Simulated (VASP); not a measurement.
Crystal: HfTaO3.

```
Hf Ta O
1.0
     4.10040    0.00000    0.00000
     0.00000    4.10040    0.00000
     0.00000    0.00000    4.10040
Hf Ta O
1 1 3
Cartesian
  0.0000 0.0000 0.0000
  2.0502 2.0502 2.0502
  0.0000 2.0502 2.0502
  2.0502 0.0000 2.0502
  2.0502 2.0502 0.0000
```

The cell comes from a database or a generator and needn't be the stable form of this composition.

| Quantity | Value |
| --- | --- |
| Program | VASP 6.6.1 |
| Task | relaxation of cell and atoms |
| Functional | PBEsol |
| Potentials or basis | VASP PAW PBE potentials, release 64 (Hf_pv, Ta_pv, O) |
| Cutoff | 600 eV |
| k mesh | 6 × 6 × 6 |
| Occupations | gaussian, width 0.1 eV |
| Spin | no spin polarisation |

At the start: pressure -18.1 GPa; volume 13.79 Å³/atom.

**Question.** Where does the relaxation end?

**Answer.** Over 4 steps the energy falls by 85.3 meV/atom and the volume is 12.43 Å³/atom (-9.9 %); space group Pm-3m (No. 221, to 0.05 Å).

Step by step:
| step | energy change (eV) | largest force (eV/Å) | pressure (GPa) | volume (Å³) |
| --- | --- | --- | --- | --- |
| 1 | 0.0000 | 0.0000 | -18.14 | 68.94 |
| 2 | 0.3813 | 0.0000 | 38.14 | 54.51 |
| 3 | -0.4261 | 0.0000 | -0.77 | 62.32 |
| 4 | -0.4267 | 0.0000 | -0.12 | 62.14 |

Final structure:
```yaml
crystal:
  lattice:
    - [3.96079, 0.00000, 0.00000]
    - [0.00000, 3.96079, 0.00000]
    - [0.00000, 0.00000, 3.96079]
  atoms:
    - { symbol: Hf, position: [0.00000, 0.00000, 0.00000] }
    - { symbol: Ta, position: [0.50000, 0.50000, 0.50000] }
    - { symbol: O, position: [0.00000, 0.50000, 0.50000] }
    - { symbol: O, position: [0.50000, 0.00000, 0.50000] }
    - { symbol: O, position: [0.50000, 0.50000, 0.00000] }
```

Caveat: the PAW data sets were made with another functional, which shifts forces and pressure a little.

The PBEsol cell relaxation behind this (5 atoms in its input) took 1.7 min of wall time on one MPI rank of AMD EPYC 9R14 (Zen 4). Launch command: `mpirun -np 1 vasp_std > vasp.out`. The host was shared with other jobs.

A second look at the settings:

There is a warning in the output of the VASP run above:

```
Your highest band is occupied at some k-points! Unless you are
performing a calculation for an insulator or semiconductor, without
unoccupied bands, you have included TOO FEW BANDS!! Please increase
the parameter NBANDS in file INCAR to ensure that the highest band
is unoccupied at all k-points. It is always recommended to include
a few unoccupied bands to accelerate the convergence of
molecular-dynamics runs (even for insulators or semiconductors),
since the presence of unoccupied bands improves wavefunction
prediction and helps to suppress 'band-crossings'.
```

With 23 bands the highest one wasn't always empty. A run without an empty band can't tell whether further states should be occupied, and if they should, its results are off.

The run was repeated with this line in the INCAR, and nothing else changed:

```
NBANDS = 33
```

The warning no longer appears.

|  | first run | second run |
| --- | --- | --- |
| energy per atom, σ → 0 (eV) | -9.4431 | -9.4558 |
| relaxed volume per atom (Å³) | 12.43 | 12.40 |
| relaxed length of the first cell vector (Å) | 3.961 | 3.958 |

With the change the energy per atom falls by 0.0127 eV. As far as this setting goes, the second run's values are the better ones. But the second run ends far from its input cell, whose plane waves it kept, so it should be relaxed again from there. The other settings and the input cell are as before, and weren't tested.

Both runs used VASP 6.6.1, the later one in a build with local bug fixes that don't change this comparison. The second took 98 s on one core of an Intel Xeon 6975P-C, on a shared host.
